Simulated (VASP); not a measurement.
# Driving VASP from ASE on LaMg, part 2 of 3

Do ASE scripts that read LaMg from different structure formats give one answer, and do several routes find one equilibrium volume? All runs use LDA. Left out of this account: 1 further run (self-consistent run: a reference on another mesh). The start is a cell from a database of measured crystal structures.

VASP 6.6.1, plane waves and PAW; the level of theory is named at each step.

So far. Step 3 (Total energy, forces and stress (LDA, through ASE), try …): The energy lies +11.34 meV an atom from the first script, on another mesh.

## 4. Relaxing cell and atoms (LDA, through ASE)

Level of this step: LDA; plane waves and PAW (La, Mg) (VASP).

The start need not lie at this functional's minimum. ISIF = 3 frees volume, shape and positions, and EDIFFG sets the threshold on forces and stress at which the search stops.

run.py reads:

```python
import numpy as np
from ase.calculators.vasp import Vasp
from ase.io import read

atoms = read('LaMg.cif')

calc = Vasp(
    xc='lda',
    pp='LDA',
    prec='Accurate',
    encut=400,
    ediff=1e-06,
    nelm=100,
    ismear=-1,
    sigma=0.05,
    lreal=False,
    algo='Normal',
    nbands=12,
    lasph=True,
    lorbit=11,
    lwave=False,
    lcharg=False,
    kpar=2,
    ibrion=2,
    nsw=60,
    isif=3,
    ediffg=-0.01,
    pp_version='64',
    setups={'La': '', 'Mg': ''},
    kpts=(10, 10, 10),
    gamma=True,
    txt='vasp.out',
)
atoms.calc = calc

print("energy (eV):", round(atoms.get_potential_energy(), 6))
print("Fermi level (eV):", round(calc.get_fermi_level(), 4))
print("forces (eV/A):")
print(np.round(atoms.get_forces(), 4))
print("stress (GPa, Voigt, tension positive):", np.round(atoms.get_stress() * 160.21766, 3))
print("cell (A, degrees):", np.round(atoms.cell.cellpar(), 4))
print("volume (A^3):", round(atoms.get_volume(), 4))
print("positions:")
print(np.round(atoms.get_scaled_positions(), 5))
```

LaMg.cif reads:

```cif
data_LaMg
_cell_length_a 3.96500000
_cell_length_b 3.96500000
_cell_length_c 3.96500000
_cell_angle_alpha 90.00000000
_cell_angle_beta 90.00000000
_cell_angle_gamma 90.00000000
_space_group_name_H-M_alt 'P1'
_space_group_name_Hall 'P 1'
_space_group_IT_number 1
loop_
_space_group_symop_operation_xyz
'x,y,z'
loop_
_atom_site_label
_atom_site_type_symbol
_atom_site_symmetry_multiplicity
_atom_site_Wyckoff_symbol
_atom_site_fract_x
_atom_site_fract_y
_atom_site_fract_z
_atom_site_occupancy
La1 La 1 a 0.5000000000 0.5000000000 0.5000000000 1
Mg1 Mg 1 a 0.0000000000 0.0000000000 0.0000000000 1
```

The projector-augmented-wave data sets are La and Mg (LDA family, release 64).

Run with:

```
$ export ASE_VASP_COMMAND="mpirun -np 2 vasp_std"
$ python run.py
```

What it wrote:

```text
energy (eV): -7.621545
Fermi level (eV): 5.9636
forces (eV/A):
[[ 0. -0.  0.]
 [-0.  0.  0.]]
stress (GPa, Voigt, tension positive): [ 0.012  0.012  0.012  0.     0.    -0.   ]
cell (A, degrees): [ 3.8491  3.8491  3.8491 90.     90.     90.    ]
volume (A^3): 57.0252
positions:
[[0.5 0.5 0.5]
 [0.  0.  0. ]]
```

The job ended after 21 s (2 MPI ranks of Intel Xeon 6975P-C (Granite Rapids), shared host; peak memory 0.34 GiB).

ASE turned this into the INCAR:

```
ENCUT = 400.000000
SIGMA = 0.050000
EDIFF = 1.00e-06
EDIFFG = -1.00e-02
ALGO = Normal
PREC = Accurate
IBRION = 2
ISIF = 3
ISMEAR = -1
KPAR = 2
LORBIT = 11
NBANDS = 12
NELM = 100
NSW = 60
LASPH = .TRUE.
LCHARG = .FALSE.
LWAVE = .FALSE.
LREAL = .FALSE.
```

The KPOINTS that ASE wrote:

```
KPOINTS created by Atomic Simulation Environment
0
Gamma
10 10 10
0 0 0
```

vasp.out:

```text
[... set-up lines as in an earlier step ...]
 entering main loop
       N       E                     dE             d eps       ncg     rms          rms(c)
[... 11 cycles as in an earlier step ...]
   1 F= -.75732818E+01 E0= -.75654616E+01  d E =-.757328E+01
 curvature:   0.00 expect dE= 0.000E+00 dE for cont linesearch  0.000E+00
 trial: gam= 0.00000 g(F)=  0.000E+00 g(S)=  0.103E+00 ort = 0.000E+00 (trialstep = 0.100E+01)
 search vector abs. value=  0.103E+00
 bond charge predicted
       N       E                     dE             d eps       ncg     rms          rms(c)
DAV:   1    -0.823525372636E+01   -0.66197E+00   -0.17614E+01  2200   0.400E+01    0.351E+00
DAV:   2    -0.772832814038E+01    0.50693E+00   -0.13956E+00  2160   0.135E+01    0.160E+00
DAV:   3    -0.763058428597E+01    0.97744E-01   -0.82444E-01  2524   0.755E+00    0.483E-01
DAV:   4    -0.762567713215E+01    0.49072E-02   -0.63224E-02  2460   0.269E+00    0.218E-01
DAV:   5    -0.762805726532E+01   -0.23801E-02   -0.99253E-03  2416   0.742E-01    0.211E-01
DAV:   6    -0.762757769279E+01    0.47957E-03   -0.37462E-03  2476   0.595E-01    0.408E-02
DAV:   7    -0.762758496694E+01   -0.72741E-05   -0.13328E-04  2564   0.952E-02    0.118E-02
DAV:   8    -0.762758346549E+01    0.15014E-05   -0.25503E-05  2524   0.451E-02    0.148E-03
DAV:   9    -0.762758352835E+01   -0.62862E-07   -0.72703E-07  1756   0.790E-03
   2 F= -.76275835E+01 E0= -.76215090E+01  d E =-.543017E-01
 trial-energy change:   -0.054302  1 .order   -0.052400   -0.102984   -0.001815
 step:   1.0161(harm=  1.0179)  dis= 0.00000  next Energy=    -7.627598 (dE=-0.543E-01)
 bond charge predicted
       N       E                     dE             d eps       ncg     rms          rms(c)
DAV:   1    -0.762777714135E+01   -0.19368E-03   -0.46797E-03  2404   0.624E-01    0.628E-02
DAV:   2    -0.762761544124E+01    0.16170E-03   -0.52524E-04  2504   0.234E-01    0.216E-02
DAV:   3    -0.762759726941E+01    0.18172E-04   -0.10741E-04  2540   0.900E-02    0.568E-03
DAV:   4    -0.762759726853E+01    0.87823E-09   -0.58941E-06  2456   0.192E-02
   3 F= -.76275973E+01 E0= -.76215455E+01  d E =-.543155E-01
 curvature:  -0.50 expect dE=-0.689E-06 dE for cont linesearch -0.689E-06
 trial: gam=-0.00363 g(F)=  0.147E-68 g(S)=  0.137E-05 ort = 0.375E-03 (trialstep = 0.100E+01)
 search vector abs. value=  0.118E-09
 reached required accuracy - stopping structural energy minimisation
```

OUTCAR, selected parts (step 4):

```text
The static configuration has the point symmetry O_h .

 Found     56 irreducible k-points:

   NELECT =      13.0000    total number of electrons

 E-fermi :   5.9636

 k-point     1 :       0.0000    0.0000    0.0000
  band No.  band energies     occupation
    ...
      3     -10.1314      2.00000
      4     -10.1314      2.00000
      5       1.0411      2.00000
      6       5.2655      2.00000
      7       5.2655      2.00000
      8       7.6269      0.00000
      9       7.6269      0.00000
     10       7.6270      0.00000
     11       7.6918      0.00000
     12       7.6918      0.00000

 k-point     2 :       0.1000    0.0000    0.0000
  band No.  band energies     occupation
    ...
      3     -10.1254      2.00000
      4     -10.1254      2.00000
      5       1.1936      2.00000
      6       5.3245      1.99999
      7       5.3639      1.99999
      8       7.5667      0.00000
      9       7.6208      0.00000
     10       7.6208      0.00000
     11       7.6758      0.00000
     12       7.6930      0.00000

  Total       -0.0043473     -0.0043473     -0.0043473     -0.0000000      0.0000000     -0.0000000
  in kB       -0.1221429     -0.1221429     -0.1221429     -0.0000000      0.0000000     -0.0000000
  external PRESSURE =      -0.1221429 kB  Pullay stress =       0.0000000 kB

  energy-cutoff  :      400.00
  volume of cell :       57.03
      direct lattice vectors                 reciprocal lattice vectors
     3.849068154  0.000000000  0.000000000     0.259803142  0.000000000  0.000000000
     0.000000000  3.849068154  0.000000000    -0.000000000  0.259803142 -0.000000000
    -0.000000000  0.000000000  3.849068154    -0.000000000  0.000000000  0.259803142

 POSITION                                       TOTAL-FORCE (eV/Angst)
 -----------------------------------------------------------------------------------
      1.92453      1.92453      1.92453         0.000000     -0.000000      0.000000
      0.00000      0.00000      0.00000        -0.000000      0.000000      0.000000
 -----------------------------------------------------------------------------------
    total drift:                               -0.000000      0.000000      0.000000

  FREE ENERGIE OF THE ION-ELECTRON SYSTEM (eV)
  ---------------------------------------------------
  free  energy   TOTEN  =        -7.6275972685 eV

  energy  without entropy=       -7.6154936450  energy(sigma->0) =       -7.62154546

 reached required accuracy - stopping structural energy minimisation

 total charge
# of ion       s       p       d       f       tot
--------------------------------------------------
    1        2.069   5.571   0.879   0.086   8.606
    2        0.261   0.133   0.012   0.000   0.405
--------------------------------------------------
tot          2.330   5.704   0.891   0.086   9.011

[... 7 parts as in an earlier step ...]

[... 5 further parts left out ...]
```

CONTCAR:

```
La Mg
   1.00000000000000
     3.8490681538170288    0.0000000000000000    0.0000000000000000
     0.0000000000000000    3.8490681538170288    0.0000000000000000
    -0.0000000000000000    0.0000000000000000    3.8490681538170288
  La              Mg
     1     1
Direct
     0.5000000000000000    0.5000000000000000    0.5000000000000000
     0.0000000000000000    0.0000000000000000    0.0000000000000000
```

After so large a change of volume the plane waves of the start cell no longer fit, so the final stress carries a basis-set error. The run keeps the 48 symmetry operations of its start, so it cannot find a distortion of lower symmetry.

The steps of the relaxation:

```tsv
step	energy less that of the first step (eV)	largest force (eV/Å)	pressure (GPa)	volume (Å³)
1	0.0000	0.0000	-3.07	62.33
2	-0.0543	0.0000	-0.06	57.11
3	-0.0543	0.0000	-0.01	57.03
```

```tsv
conventional cell, symmetrised	before	after	change
a (Å)	3.965	3.849	-2.9 %
b (Å)	3.965	3.849	-2.9 %
c (Å)	3.965	3.849	-2.9 %
volume (Å³/atom)	31.17	28.51	-8.5 %
```

The relaxed structure:

```xyz
2
Lattice="3.8491 0.0000 0.0000 0.0000 3.8491 0.0000 0.0000 0.0000 3.8491" Properties=species:S:1:pos:R:3 pbc="T T T"
La    1.9245    1.9245    1.9245
Mg    0.0000    0.0000    0.0000
```

This step gave:

* irreducible k-points: 56
* free energy (TOTEN): -7.628 eV
* energy at zero smearing: -7.622 eV
* Fermi energy: 5.964 eV
* pressure: -0.01221 GPa
* SCF cycles over all ionic steps: 24

It ends with forces that vanish by symmetry and a pressure of -0.01 GPa.

## 5. Energy against volume, from ASE (LDA)

An ASE loop scales the volume and fits the energies, which gives the bulk modulus from energies alone.

run.py reads:

```python
import numpy as np
from ase.calculators.vasp import Vasp
from ase.io import read
from ase.eos import EquationOfState
from ase.units import GPa

atoms = read('LaMg.cif')

calc = Vasp(
    xc='lda',
    pp='LDA',
    prec='Accurate',
    encut=400,
    ediff=1e-06,
    nelm=100,
    ismear=-1,
    sigma=0.05,
    lreal=False,
    algo='Normal',
    nbands=12,
    lasph=True,
    lorbit=11,
    lwave=False,
    lcharg=False,
    kpar=2,
    isif=2,
    pp_version='64',
    setups={'La': '', 'Mg': ''},
    kpts=(10, 10, 10),
    gamma=True,
    txt='vasp.out',
)
atoms.calc = calc

cell, volumes, energies = atoms.get_cell(), [], []
for x in [0.94, 0.96, 0.98, 1.0, 1.02, 1.04, 1.06]:
    atoms.set_cell(cell * x ** (1 / 3), scale_atoms=True)
    volumes.append(atoms.get_volume())
    energies.append(atoms.get_potential_energy())
    print(f"{x:.2f}  V = {volumes[-1]:.4f} A^3  E = {energies[-1]:.6f} eV")
v0, e0, b0 = EquationOfState(volumes, energies, eos="birchmurnaghan").fit()
print(f"V0 = {v0:.4f} A^3  E0 = {e0:.6f} eV  B0 = {b0 / GPa:.2f} GPa")
```

LaMg.cif is that of step 4.

What it wrote:

```text
<dir> UserWarning: The minimum volume of your fit is not in your volumes.  You may not have a minimum in your dataset!
  warnings.warn(
0.94  V = 58.5946 A^3  E = -7.615574 eV
0.96  V = 59.8413 A^3  E = -7.604225 eV
0.98  V = 61.0880 A^3  E = -7.587344 eV
1.00  V = 62.3347 A^3  E = -7.565462 eV
1.02  V = 63.5814 A^3  E = -7.539056 eV
1.04  V = 64.8280 A^3  E = -7.508565 eV
1.06  V = 66.0747 A^3  E = -7.474386 eV
V0 = 56.9948 A^3  E0 = -7.621073 eV  B0 = 40.97 GPa
```

Elapsed: 66 s, on 2 MPI ranks; peak memory 0.32 GiB.

ASE turned this into the INCAR:

```
ENCUT = 400.000000
SIGMA = 0.050000
EDIFF = 1.00e-06
ALGO = Normal
PREC = Accurate
ISIF = 2
ISMEAR = -1
KPAR = 2
LORBIT = 11
NBANDS = 12
NELM = 100
LASPH = .TRUE.
LCHARG = .FALSE.
LWAVE = .FALSE.
LREAL = .FALSE.
```

The KPOINTS that ASE wrote:

```
KPOINTS created by Atomic Simulation Environment
0
Gamma
10 10 10
0 0 0
```

vasp.out (the last of its runs):

```text
[banner, memory and clock lines left out]
running    2 mpi-ranks, on    1 nodes
 distrk:  each k-point on    1 cores,    2 groups
 distr:  one band on    1 cores,    1 groups

 POSCAR found type information on POSCAR LaMg
 POSCAR found :  2 types and       2 ions
 LDA part: xc-table for (Slater(with rela. corr.)+CA(PZ))
 , standard interpolation
 POSCAR, INCAR and KPOINTS ok, starting setup
 FFT: planning ... GRIDC
 FFT: planning ... GRID_SOFT
 FFT: planning ... GRID
 WAVECAR not read
 WARNING: random wavefunctions but no delay for mixing, default for NELMDL
 entering main loop
       N       E                     dE             d eps       ncg     rms          rms(c)
DAV:   1     0.111630399255E+03    0.11163E+03   -0.40703E+03  1344   0.993E+02
DAV:   2     0.188983874874E+01   -0.10974E+03   -0.10785E+03  1840   0.193E+02
DAV:   3    -0.652125833497E+01   -0.84111E+01   -0.82702E+01  1688   0.798E+01
DAV:   4    -0.752122089335E+01   -0.99996E+00   -0.97601E+00  2580   0.201E+01
DAV:   5    -0.755969500620E+01   -0.38474E-01   -0.37263E-01  2220   0.391E+00    0.205E+00
DAV:   6    -0.750291800575E+01    0.56777E-01   -0.14727E-01  2620   0.254E+00    0.126E+00
DAV:   7    -0.748569998438E+01    0.17218E-01   -0.30665E-02  2260   0.656E-01    0.372E-01
DAV:   8    -0.748381954291E+01    0.18804E-02   -0.32209E-03  2640   0.428E-01    0.521E-02
DAV:   9    -0.748371430422E+01    0.10524E-03   -0.79483E-04  2568   0.151E-01    0.203E-02
DAV:  10    -0.748369072155E+01    0.23583E-04   -0.19485E-04  2592   0.113E-01    0.344E-03
DAV:  11    -0.748369014229E+01    0.57926E-06   -0.61924E-06  2524   0.221E-02
   1 F= -.74836901E+01 E0= -.74743856E+01  d E =-.186091E-01
```

Parts of OUTCAR (step 5):

```text
   ENCUT  =  400.0 eV  29.40 Ry    5.42 a.u.   6.59  6.59  6.59*2*pi/ulx,y,z

   NELECT =      13.0000    total number of electrons

 E-fermi :   4.8717

 k-point     1 :       0.0000    0.0000    0.0000
  band No.  band energies     occupation
    ...
      3     -11.6070      2.00000
      4     -11.6070      2.00000
      5       0.1685      2.00000
      6       4.3753      1.99990
      7       4.3753      1.99990
      8       6.1762      0.00000
      9       6.1763      0.00000
     10       6.1783      0.00000
     11       6.2339      0.00000
     12       6.2343      0.00000

  Total       -1.8784874     -1.8784874     -1.8784874      0.0000000      0.0000000     -0.0000000
  in kB      -45.5494805    -45.5494805    -45.5494805      0.0000000      0.0000000     -0.0000000
  external PRESSURE =     -45.5494805 kB  Pullay stress =       0.0000000 kB

 POSITION                                       TOTAL-FORCE (eV/Angst)
 -----------------------------------------------------------------------------------
      2.02138      2.02138      2.02138         0.000000      0.000000      0.000000
      0.00000      0.00000      0.00000         0.000000      0.000000      0.000000
 -----------------------------------------------------------------------------------
    total drift:                               -0.000000      0.000000      0.000000

  FREE ENERGIE OF THE ION-ELECTRON SYSTEM (eV)
  ---------------------------------------------------
  free  energy   TOTEN  =        -7.4836901423 eV

  energy  without entropy=       -7.4650810387  energy(sigma->0) =       -7.47438559

[... 4 parts as in an earlier step ...]

[... 12 further parts left out ...]
```

The minimum lies outside the volumes of the loop, so the fit is an extrapolation and is not used; the loop should be centred on a relaxed cell.

## Going back: the volumes don't enclose the minimum

The output of the script in step 5 has a warning from the fit:

```text
UserWarning: The minimum volume of your fit is not in your volumes.  You may not have a minimum in your dataset!
```

The volumes run from 58.59 to 66.07 Å³, and the fitted minimum lies outside them, so V0 and B0 are extrapolated. The series was run again and carried on in the same steps to smaller cells, 22 single points in all with the same INCAR and KPOINTS. As before, the given cell is only scaled. These are the seven round the lowest energy:

| volume (Å³) | energy (eV) |
| --- | --- |
| 53.6078 | -7.593110 |
| 54.8545 | -7.610307 |
| 56.1012 | -7.619286 |
| 57.3479 | -7.620803 |
| 58.5946 | -7.615574 |
| 59.8413 | -7.604224 |
| 61.0880 | -7.587344 |

A Birch-Murnaghan fit through them gives V0 = 56.99 Å³ and B0 = 40.8 GPa, where the first fit had 56.99 Å³ and 41.0 GPa. The inner five points alone give 56.99 Å³ and 40.8 GPa, which shows how firm the fit is. The first series took 66 s, and the extended one 2.9 min. The first run was on 2 MPI ranks of Intel Xeon 6975P-C (Granite Rapids), shared host. The new runs used another build of VASP 6.6.1, on 2 MPI ranks of AMD EPYC (Zen 3) in a virtual machine, shared host.

[end of part 2 of 3]

[Lines on the potential files, build, host, timing and source positions are cut from VASP's logs without a mark.]

[Logs are printed without paths, hosts, clocks, repeated set-up lines and the standing remarks that a program may print on its own settings, such as how far it seeks lower states.]

[Hosts, paths, dates, database ids (printed as entryN), source tags and the programs' standing remarks are cut or masked in the printed files.]

[In band tables of VASP the shares of atoms and orbitals are scaled to a sum of 1 inside the atoms' spheres.]
